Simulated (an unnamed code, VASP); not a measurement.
# WS2 (Tungstenite): VASP beside the unnamed code

Aim: how closely do two programs agree when they are given the same cell, functional and k mesh? The cell is taken from a series of runs on this material, whose earlier steps may have relaxed, scaled, displaced or heated it; both programs get it as it stands.

Main program and level: unnamed code; plane waves, with VASP 6.6.1 beside it; HSE06 form with 90 % exact exchange, screening 0.2078 1/A.

### 1. The structure

The structure is hexagonal, space group P6_3/mmc (No. 194). Conventional cell: a = 3.153 Å, b = 3.153 Å, c = 12.323 Å, α = 90.00°, β = 90.00°, γ = 120.00°. Nearest to W lie 6 S at 2.40 Å. Nearest to S lie 3 W at 2.40 Å. Farther neighbours and most contacts between anions are not listed.

### 2. VASP: G0W0 gap, HSE06 form with 90 % exact exchange, screening 0.2078 1/A

Quasiparticle shifts depend on high empty states and on the cores, so they are the hardest test of two PAW sets.

Lines of VASP's logs that name or quote its potential files are left out.

The run reads the wave functions of an earlier VASP run, which isn't shown here.

INCAR

```
SYSTEM = WS2
PREC = Accurate
ENCUT = 340
ISMEAR = 0
SIGMA = 0.01
LREAL = .FALSE.
LHFCALC = .TRUE.
AEXX = 0.25
GGA = PE
HFSCREEN = 0.2
LASPH = .TRUE.
NBANDS = 472
PRECFOCK = Fast
ALGO = EVGW0
NELMGW = 1
ENCUTGW = 150
NOMEGA = 64
NBANDSGW = 40
LWAVE = .FALSE.
LCHARG = .FALSE.
```

POSCAR

```
WS2
1.0
    3.1532000000      0.0000000000      0.0000000000
   -1.5766000000      2.7307513032      0.0000000000
    0.0000000000      0.0000000000     12.3230000000
W S
2 4
Direct
    0.3333333333      0.6666666667      0.2500000000
    0.6666666667      0.3333333333      0.7500000000
    0.3333333333      0.6666666667      0.6225000000
    0.6666666667      0.3333333333      0.1225000000
    0.3333333333      0.6666666667      0.8775000000
    0.6666666667      0.3333333333      0.3775000000
```

KPOINTS

```
Automatic mesh
0
Gamma
6 6 2
0 0 0
```

The projector-augmented-wave data sets are W_sv_GW and S_GW (PBE family, release 64).

Command:

```bash
> mpirun -np 8 vasp_std
```

Numbers of over 12 decimals in the logs are rounded to 6 here.

The program printed:

```text
[banner, memory and clock lines left out]
running    8 mpi-ranks, on    1 nodes
 distrk:  each k-point on    8 cores,    1 groups
 distr:  one band on    1 cores,    8 groups

 POSCAR found type information on POSCAR W S
 POSCAR found :  2 types and       6 ions
|                                                                             |
|           W    W    AA    RRRRR   N    N  II  N    N   GGGG   !!!           |
|           W    W   A  A   R    R  NN   N  II  NN   N  G    G  !!!           |
|           W    W  A    A  R    R  N N  N  II  N N  N  G       !!!           |
|           W WW W  AAAAAA  RRRRR   N  N N  II  N  N N  G  GGG   !            |
|           WW  WW  A    A  R   R   N   NN  II  N   NN  G    G                |
|           W    W  A    A  R    R  N    N  II  N    N   GGGG   !!!           |
|                                                                             |
|     For optimal performance we recommend to set                             |
|       NCORE = 2 up to number-of-cores-per-socket                            |
|     NCORE specifies how many cores store one orbital (NPAR=cpu/NCORE).      |
|     This setting can greatly improve the performance of VASP for DFT.       |
|     The default, NCORE=1 might be grossly inefficient on modern             |
|     multi-core architectures or massively parallel machines. Do your [...]  |
|     Unfortunately you need to use the default for GW and RPA                |
|     calculations (for HF NCORE is supported but not extensively tested      |
|     yet).                                                                   |
|                                                                             |

|                                                                             |
|           W    W    AA    RRRRR   N    N  II  N    N   GGGG   !!!           |
|           W    W   A  A   R    R  NN   N  II  NN   N  G    G  !!!           |
|           W    W  A    A  R    R  N N  N  II  N N  N  G       !!!           |
|           W WW W  AAAAAA  RRRRR   N  N N  II  N  N N  G  GGG   !            |
|           WW  WW  A    A  R   R   N   NN  II  N   NN  G    G                |
|           W    W  A    A  R    R  N    N  II  N    N   GGGG   !!!           |
|                                                                             |
|     The default for ENCUTGWSOFT is different in this version of VASP.       |
|     please manually set ENCUTGWSOFT =150 in the INCAR file.                 |
|                                                                             |

 LDA part: xc-table for (Slater+PW92), standard interpolation
 found WAVECAR, reading the header
 POSCAR, INCAR and KPOINTS ok, starting setup
 FFT: planning ... GRIDC
 FFT: planning ... GRID_SOFT
 FFT: planning ... GRID
 reading WAVECAR
 the WAVECAR file was read successfully
 initial charge from wavefunction

 The Fermi energy was updated, please check that it is located mid-gap
 values below the HOMO (VB) or above the LUMO (CB) will cause erroneous energies
 E-fermi :   8.2774

 calculate exact exchange contribution
 the WAVEDER file was read successfully
|                                                                             |
|           W    W    AA    RRRRR   N    N  II  N    N   GGGG   !!!           |
|           W    W   A  A   R    R  NN   N  II  NN   N  G    G  !!!           |
|           W    W  A    A  R    R  N N  N  II  N N  N  G       !!!           |
|           W WW W  AAAAAA  RRRRR   N  N N  II  N  N N  G  GGG   !            |
|           WW  WW  A    A  R   R   N   NN  II  N   NN  G    G                |
|           W    W  A    A  R    R  N    N  II  N    N   GGGG   !!!           |
|                                                                             |
|     Automatic setting of frequency mesh for GW failed. Frequency mesh       |
|     properly not suitable for determining QP energies. Consider             |
|     increasing number of kpoints.                                           |
|                                                                             |

energies w=
    0.000    0.000    0.862    0.000    1.723    0.000    2.579    0.000
    3.430    0.000    4.274    0.000    5.110    0.000    5.936    0.000
    6.752    0.000    7.557    0.000    8.351    0.000    9.134    0.000
    9.907    0.000   10.669    0.000   11.422    0.000   12.166    0.000
   12.902    0.000   13.632    0.000   14.355    0.000   15.075    0.000
   15.791    0.000   16.506    0.000   17.221    0.000   17.938    0.000
   18.657    0.000   19.382    0.000   20.114    0.000   20.855    0.000
   21.607    0.000   22.373    0.000   23.155    0.000   23.955    0.000
   24.777    0.000   25.625    0.000   26.501    0.000   27.411    0.000
   28.358    0.000   29.347    0.000   30.386    0.000   31.480    0.000
   32.637    0.000   33.866    0.000   35.178    0.000   36.586    0.000
   38.102    0.000   39.746    0.000   41.538    0.000   43.503    0.000
   45.672    0.000   48.084    0.000   50.786    0.000   53.839    0.000
   57.322    0.000   61.336    0.000   66.018    0.000   71.553    0.000
   78.199    0.000   86.330    0.000   96.503    0.000  109.590    0.000
  127.034    0.000  151.413    0.000  187.826    0.000  247.967    0.000
 responsefunction array rank=     456
 LDA part: xc-table for (Slater+PW92), standard interpolation

 allocating   8 responsefunctions rank=   456
 shmem allocating  64 responsefunctions rank=   456
 response function shared by NCSHMEM nodes    1
 Doing            8  frequencies on each core in blocks of           64
NQ=   1    0.0000    0.0000    0.0000,
|.........|.........|.........|.........|.........|.........|.........|.........
 performed       2198000 updates of chi_q(r,r)
 total number of BLAS operations       3389.52 Gflops
NQ=   2    0.1667   -0.0000    0.0000,
|.........|.........|.........|.........|.........|.........|.........|.........
 performed       6133000 updates of chi_q(r,r)
 total number of BLAS operations       9346.97 Gflops
NQ=   3    0.3333   -0.0000    0.0000,
|.........|.........|.........|.........|.........|.........|.........|.........
 performed      10068000 updates of chi_q(r,r)
 total number of BLAS operations      15497.69 Gflops
NQ=   4    0.5000   -0.0000    0.0000,
|.........|.........|.........|.........|.........|.........|.........|.........
 performed      13021000 updates of chi_q(r,r)
 total number of BLAS operations      20114.00 Gflops
NQ=   5    0.1667    0.1667    0.0000,
|.........|.........|.........|.........|.........|.........|.........|.........
 performed      16956000 updates of chi_q(r,r)
 total number of BLAS operations      26016.79 Gflops
NQ=   6    0.3333    0.1667    0.0000,
|.........|.........|.........|.........|.........|.........|.........|.........
 performed      21344000 updates of chi_q(r,r)
 total number of BLAS operations      33094.67 Gflops
NQ=   7    0.3333    0.3333    0.0000,
|.........|.........|.........|.........|.........|.........|.........|.........
 performed      23920000 updates of chi_q(r,r)
 total number of BLAS operations      37323.73 Gflops
NQ=   8    0.0000    0.0000    0.5000,
|.........|.........|.........|.........|.........|.........|.........|.........
 performed      26118000 updates of chi_q(r,r)
 total number of BLAS operations      40790.90 Gflops
NQ=   9    0.1667   -0.0000    0.5000,
|.........|.........|.........|.........|.........|.........|.........|.........
 performed      30053000 updates of chi_q(r,r)
 total number of BLAS operations      46720.98 Gflops
NQ=  10    0.3333   -0.0000    0.5000,
|.........|.........|.........|.........|.........|.........|.........|.........
 performed      33988000 updates of chi_q(r,r)
 total number of BLAS operations      52705.85 Gflops
NQ=  11    0.5000   -0.0000    0.5000,
|.........|.........|.........|.........|.........|.........|.........|.........
 performed      36941000 updates of chi_q(r,r)
 total number of BLAS operations      57364.04 Gflops
NQ=  12    0.1667    0.1667    0.5000,
|.........|.........|.........|.........|.........|.........|.........|.........
 performed      40876000 updates of chi_q(r,r)
 total number of BLAS operations      63131.29 Gflops
NQ=  13    0.3333    0.1667    0.5000,
|.........|.........|.........|.........|.........|.........|.........|.........
 performed      45264000 updates of chi_q(r,r)
 total number of BLAS operations      70114.90 Gflops
NQ=  14    0.3333    0.3333    0.5000,
|.........|.........|.........|.........|.........|.........|.........|.........
 performed      47840000 updates of chi_q(r,r)
 total number of BLAS operations      74400.16 Gflops
 resolving degeneracies of screened two electron integrals

 calculate QP shifts <psi_nk| G(iteration)W_0 |psi_nk>: iteration 1
 entering main loop
```

OUTCAR, selected parts (step 2):

```text
ion  position               nearest neighbor table
   1  0.333  0.667  0.250-   4 2.40   6 2.40   4 2.40   6 2.40   4 2.40   6 2.40
   2  0.667  0.333  0.750-   3 2.40   5 2.40   3 2.40   5 2.40   3 2.40   5 2.40
   3  0.333  0.667  0.623-   2 2.40   2 2.40   2 2.40
   4  0.667  0.333  0.123-   1 2.40   1 2.40   1 2.40
   5  0.333  0.667  0.877-   2 2.40   2 2.40   2 2.40
   6  0.667  0.333  0.377-   1 2.40   1 2.40   1 2.40

  LATTYP: Found a hexagonal cell.
 ALAT       =     3.1532000000
 C/A-ratio  =     3.9080933655

 Subroutine GETGRP returns: Found 24 space group operations
 (whereof 12 operations were pure point group operations)

The static configuration has the point symmetry D_3d.
 The point group associated with its full space group is D_6h.

 Found     14 irreducible k-points:

   k-points           NKPTS =     14   k-points in BZ     NKDIM =     72   number of bands    NBANDS=    472

   dimension x,y,z NGX =    20 NGY =   20 NGZ =   80
   dimension x,y,z NGXF=    40 NGYF=   40 NGZF=  160

   ENCUT  =  340.0 eV  24.99 Ry    5.00 a.u.   4.74  4.74 18.53*2*pi/ulx,y,z

   NELECT =      52.0000    total number of electrons

  energy-cutoff  :      340.00
  volume of cell :      106.11
      direct lattice vectors                 reciprocal lattice vectors
     3.153200000  0.000000000  0.000000000     0.317138145  0.183099794  0.000000000
    -1.576600000  2.730751303  0.000000000     0.000000000  0.366199587  0.000000000
     0.000000000  0.000000000 12.323000000     0.000000000  0.000000000  0.081149071

 k-points in reciprocal lattice and weights: Automatic mesh
   0.00000000  0.00000000  0.00000000       0.014
   0.16666667 -0.00000000  0.00000000       0.083
   0.33333333 -0.00000000  0.00000000       0.083
   0.50000000 -0.00000000  0.00000000       0.042
   0.16666667  0.16666667  0.00000000       0.083
   0.33333333  0.16666667  0.00000000       0.167
   0.33333333  0.33333333  0.00000000       0.028
   0.00000000  0.00000000  0.50000000       0.014
   0.16666667 -0.00000000  0.50000000       0.083
[...]
0.33333333  0.16666667  0.50000000       0.167
   0.33333333  0.33333333  0.50000000       0.028

 E-fermi :   8.2774

 QP shifts <psi_nk| G(iteration)W_0 |psi_nk>: iteration 1
 for sc-GW calculations column KS-energies equals QP-energies in previous step
 and V_xc(KS)=  KS-energies - (<T + V_ion + V_H > + <T+V_H+V_ion>^1  + <V_x>^1)
 k-point   1 :       0.0000    0.0000    0.0000
  band No.  KS-energies  QP-energies   sigma(KS)   V_xc(KS)     V^pw_x(r,r')   Z            occupation Imag(sigma)
    ...
     23       5.0801       5.0553     -15.7322     -15.7006     -17.1756       0.7861       2.0000       0.1842
     24       5.7045       5.5759     -14.6079     -14.4444     -16.4599       0.7863       2.0000       0.2048
     25       6.1846       6.1438     -14.5302     -14.4785     -15.4382       0.7882       2.0000       0.1568
     26       7.5162       7.4703     -15.5361     -15.4778     -16.0064       0.7879       2.0000       0.1023
     27      10.5441      10.6889     -14.3220     -14.5056     -10.1839       0.7887       0.0000      -0.2403
     28      10.5441      10.6889     -14.3220     -14.5056     -10.1839       0.7887       0.0000      -0.2403
     29      10.5497      10.6430     -14.3291     -14.4483     -10.4013       0.7820       0.0000      -0.2497
     30      10.5497      10.6430     -14.3291     -14.4483     -10.4013       0.7820       0.0000      -0.2497
    ...

 k-point   2 :       0.1667   -0.0000    0.0000
  band No.  KS-energies  QP-energies   sigma(KS)   V_xc(KS)     V^pw_x(r,r')   Z            occupation Imag(sigma)
    ...
     23       4.8619       4.7711     -14.5439     -14.4281     -16.4426       0.7849       2.0000       0.2178
     24       5.7634       5.6465     -14.6101     -14.4615     -16.4465       0.7863       2.0000       0.2006
     25       6.1165       6.1083     -14.8619     -14.8515     -15.8571       0.7859       2.0000       0.1622
     26       6.5893       6.5652     -15.1590     -15.1284     -15.9837       0.7868       2.0000       0.1392
     27       9.6957       9.7702     -13.7607     -13.8551      -9.9415       0.7902       0.0000      -0.2180
     28      10.1535      10.2653     -14.3647     -14.5073     -10.4923       0.7840       0.0000      -0.2338
     29      10.4000      10.5341     -14.1778     -14.3467      -9.9320       0.7944       0.0000      -0.2405
     30      10.4102      10.5074     -14.4253     -14.5494     -10.4385       0.7827       0.0000      -0.2518
    ...

 k-point   3 :       0.3333   -0.0000    0.0000
  band No.  KS-energies  QP-energies   sigma(KS)   V_xc(KS)     V^pw_x(r,r')   Z            occupation Imag(sigma)
    ...
     23       4.9198       4.8781     -14.9814     -14.9282     -16.8540       0.7829       2.0000       0.2186
     24       5.0603       5.0236     -15.1084     -15.0616     -16.9137       0.7848       2.0000       0.2110
     25       5.2544       5.2578     -14.4096     -14.4140     -15.7009       0.7871       2.0000       0.2009
     26       5.5489       5.5619     -14.7213     -14.7378     -15.9651       0.7868       2.0000       0.1886
     27       9.7849       9.8735     -14.0134     -14.1257     -10.0202       0.7889       0.0000      -0.2330
     28      10.0680      10.2131     -15.1621     -15.3480     -11.0093       0.7808       0.0000      -0.2502
     29      10.2475      10.3881     -15.3140     -15.4944     -11.0949       0.7792       0.0000      -0.2602
     30      10.6262      10.7296     -14.6931     -14.8253     -10.4544       0.7824       0.0000      -0.2754
    ...

 k-point   4 :       0.5000   -0.0000    0.0000
  band No.  KS-energies  QP-energies   sigma(KS)   V_xc(KS)     V^pw_x(r,r')   Z            occupation Imag(sigma)
    ...
     23       5.2531       5.1675     -14.6789     -14.5703     -16.5056       0.7871       2.0000       0.2056
     24       5.4708       5.3902     -14.8493     -14.7472     -16.6024       0.7889       2.0000       0.1965
     25       5.5594       5.4996     -13.9921     -13.9168     -15.3625       0.7937       2.0000       0.1857
     26       5.7654       5.7366     -14.4151     -14.3786     -15.6812       0.7908       2.0000       0.1776
     27      10.5207      10.6751     -16.1383     -16.3377     -11.5982       0.7744       0.0000      -0.2924
     28      10.5706      10.7213     -16.1638     -16.3587     -11.5973       0.7734       0.0000      -0.2964
     29      10.8193      10.8994     -14.8051     -14.9077     -10.3334       0.7804       0.0000      -0.3028
     30      11.1392      11.2326     -15.7125     -15.8331     -11.0581       0.7742       0.0000      -0.3337
    ...

[... 4 further parts left out ...]
```

This run has no spin polarisation, so a moment on W, if there is one, isn't seen. The PAW data sets were made with PBE, which is usual practice but a small mismatch for other functionals.

### Correction: the share of exact exchange, and the frequency grid

The two programs did not start from the same functional. The comparison was meant to have 90 % exact exchange, as the headings say and as the unnamed code was given, but the INCAR of VASP's run of step 2 has AEXX = 0.25. That is a valid input, so VASP had no reason to object, and the first comparison says nothing about the programs. The ground state, the empty bands and the GW step all have to be run again with the right share.

The frequency grid needs mending too. The log has this warning:

```text
 -----------------------------------------------------------------------------
|                                                                             |
|           W    W    AA    RRRRR   N    N  II  N    N   GGGG   !!!           |
|           W    W   A  A   R    R  NN   N  II  NN   N  G    G  !!!           |
|           W    W  A    A  R    R  N N  N  II  N N  N  G       !!!           |
|           W WW W  AAAAAA  RRRRR   N  N N  II  N  N N  G  GGG   !            |
|           WW  WW  A    A  R   R   N   NN  II  N   NN  G    G                |
|           W    W  A    A  R    R  N    N  II  N    N   GGGG   !!!           |
|                                                                             |
|     Automatic setting of frequency mesh for GW failed. Frequency mesh       |
|     properly not suitable for determining QP energies. Consider             |
|     increasing number of kpoints.                                           |
|                                                                             |
 -----------------------------------------------------------------------------
```

The input set NOMEGA = 64 and nothing else about the grid, which reaches 248 eV with a spacing of 0.76 eV near 10 eV. Its first step, 0.86 eV, is too large beside a starting gap of 1.52 eV. The warning suggests more k points, but the grid itself can be refined on the same mesh. Unless CSHIFT is set, fewer frequencies also mean a wider broadening of the response, and a wide broadening shifts the quasiparticle levels.

The cure is more frequencies, with the end of the grid's dense part (OMEGAMAX) set by hand. CSHIFT is fixed as well, or the broadening would change with every grid. After a fresh ground state and empty bands, the GW step runs with these changes:

```diff
-AEXX = 0.25
+AEXX = 0.9
-HFSCREEN = 0.2
+HFSCREEN = 0.2078
-NOMEGA = 64
+NOMEGA = 384
+MAXMEM = 1400
+OMEGAMAX = 30
+CSHIFT = 0.2
```

MAXMEM only caps each rank's memory. Started by `mpirun -np 8 vasp_std`, it gives these band edges in OUTCAR:

```text
 k-point   1 :       0.0000    0.0000    0.0000
  band No.  KS-energies  QP-energies   sigma(KS)   V_xc(KS)     V^pw_x(r,r')   Z            occupation Imag(sigma)
    ...
     26       6.4019       7.0867     -15.4984     -16.3229     -16.2122       0.8306       2.0000       0.0062
    ...
 k-point   5 :       0.1667    0.1667    0.0000
  band No.  KS-energies  QP-energies   sigma(KS)   V_xc(KS)     V^pw_x(r,r')   Z            occupation Imag(sigma)
    ...
     27       9.5821       9.1873     -13.1256     -12.6530      -9.4976       0.8353       0.0000      -0.0300
```

All runs of the test:

| run | NOMEGA | OMEGAMAX (eV) | CSHIFT (eV) | spacing near 10 eV (eV) | grid warning | gap (eV) |
| --- | --- | --- | --- | --- | --- | --- |
| first run | 64 | default | default | 0.76 | yes | 1.659 |
| with AEXX mended | 64 | default | default | 1.33 | no | 2.172 |
| test | 192 | 30 | 0.4 | 0.30 | no | 2.109 |
| test | 192 | 30 | 0.2 | 0.30 | no | 2.103 |
| rerun | 384 | 30 | 0.2 | 0.15 | no | 2.101 |

Doubling the grid from 192 to 384 points moves the gap by 2 meV, and the warning is gone. Halving the broadening from 0.4 to 0.2 eV moves it by 6 meV. That leaves about 0.02 eV of doubt from the frequency integration. The first run was on 8 MPI ranks of Intel Xeon Platinum 8375C at 2.90GHz (Ice Lake), shared host. The new runs used another build of VASP 6.6.1, on 8 MPI ranks of AMD EPYC (Zen 3) in a virtual machine, shared host.

The quasiparticle gap on this mesh is 2.10 eV, not 1.66 eV: the first set-up put it 0.44 eV (21 %) too low. The smallest direct gap goes from 2.57 to 2.82 eV. Convergence in the bands, the response cutoff and the k mesh is a separate matter, which this test doesn't settle.

(Part 1 of 2 ends here.)

[Lines on the potential files, build, host, timing and source positions are cut from VASP's logs without a mark.]

[Logs are printed without paths, hosts, clocks, repeated set-up lines and the standing remarks that a program may print on its own settings, such as how far it seeks lower states.]

[Hosts, paths, dates, database ids (printed as entryN), source tags and the programs' standing remarks are cut or masked in the printed files.]

[VASP runs that did not converge can be left out without a line of their own.]
